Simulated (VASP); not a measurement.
Wanted: the native input for a VASP 6.6.1 run.

```yaml
Task: relaxation of cell and atoms
Functional: PBE
Potentials_or_basis: VASP PAW PBE potentials, release 64 (Pt)
Cutoff: 600 eV
k_mesh: 9 × 9 × 2
Occupations: gaussian, width 0.1 eV
Spin: no spin polarisation
Dipole_correction: no
Further_INCAR_settings: ALGO = Normal; EDIFF = 1e-07; IBRION = 2; EDIFFG = -0.04; NSW = 90; ISIF = 3
```

The structure of Pt lies in POSCAR:

```
Pt
1.0
    2.7498386624      0.0000000000      0.0000000000
   -1.3749193312      2.3814301379      0.0000000000
    0.0000000000      0.0000000000      9.8886468468
Pt
4
Direct
    0.3333333333      0.6666666667      0.1188686404
    0.6666666667      0.3333333333      0.6188686404
    0.3333333333      0.6666666667      0.3811313596
    0.6666666667      0.3333333333      0.8811313596
```

The cell was built by a generator and needn't be a form met in nature.

The input as run:

INCAR

```
SYSTEM = Pt
PREC     = Accurate       ! precision mode
ENCUT    = 600            ! plane-wave cutoff, eV
EDIFF    = 1E-7           ! SCF threshold, eV
ISMEAR   = 0              ! smearing method
SIGMA    = 0.1            ! smearing width, eV
LREAL    = .FALSE.        ! projectors in reciprocal space
LASPH    = .TRUE.         ! aspherical terms in the spheres
NELM     = 100            ! most SCF steps
ALGO     = Normal         ! electronic algorithm
ISIF     = 3              ! what is computed and relaxed
LWAVE    = .FALSE.        ! write WAVECAR
LCHARG   = .FALSE.        ! write CHGCAR
GGA      = PE             ! functional
IBRION   = 2              ! ionic algorithm
NSW      = 90             ! ionic steps
EDIFFG   = -0.04          ! ionic threshold
```

KPOINTS

```
Automatic mesh
0
G
  9 9 2
  0 0 0
```

Potentials or basis: VASP PAW PBE potentials, release 64 (Pt).

Run with:

```bash
$ cat potpaw_PBE.64/Pt/POTCAR > POTCAR
$ mpirun -np 1 vasp_std > vasp.out
```

It gave:

```yaml
Relaxed_volume: 16.21 Å³/atom
Relaxed_cell: a = 2.734 Å, b = 2.734 Å, c = 10.017 Å, α = 90.00°, β = 90.00°, γ = 120.00°
Space_group_after_relaxing_to_0.05_Å: P6_3/mmc (No. 194)
Energy_gained_by_relaxing: 3.2 meV/atom
Ionic_steps: 5
Pressure_after_relaxing: -0.2 GPa
Largest_force_after_relaxing: 0.033 eV/Å
```

Wall time 120 s on 1 thread of Intel(R) Xeon(R) Platinum 8259CL CPU @ 2.50GHz (Skylake/Cascade Lake), on a shared host, peak memory 0.21 GiB.

Follow-up:

There is a warning in the output of the VASP run above:

```
Your highest band is occupied at some k-points! Unless you are
performing a calculation for an insulator or semiconductor, without
unoccupied bands, you have included TOO FEW BANDS!! Please increase
the parameter NBANDS in file INCAR to ensure that the highest band
is unoccupied at all k-points. It is always recommended to include
a few unoccupied bands to accelerate the convergence of
molecular-dynamics runs (even for insulators or semiconductors),
since the presence of unoccupied bands improves wavefunction
prediction and helps to suppress 'band-crossings'.
```

With 24 bands the highest one wasn't always empty. A run without an empty band can't tell whether further states should be occupied, and if they should, its results are off.

So the calculation was run again with this line in the INCAR, and nothing else changed:

```
NBANDS = 34
```

The warning no longer appears.

|  | first run | second run |
| --- | --- | --- |
| relaxed volume per atom (Å³) | 16.21 | 16.21 |
| relaxed length of the first cell vector (Å) | 2.734 | 2.734 |
| relaxed length of the third cell vector (Å) | 10.017 | 10.017 |

Here the values hardly move, which could only be known by checking.

Both runs used VASP 6.6.1, the later one in a build with local bug fixes. The second took 102 s on one core of an Intel Xeon 6975P-C, on a shared host.
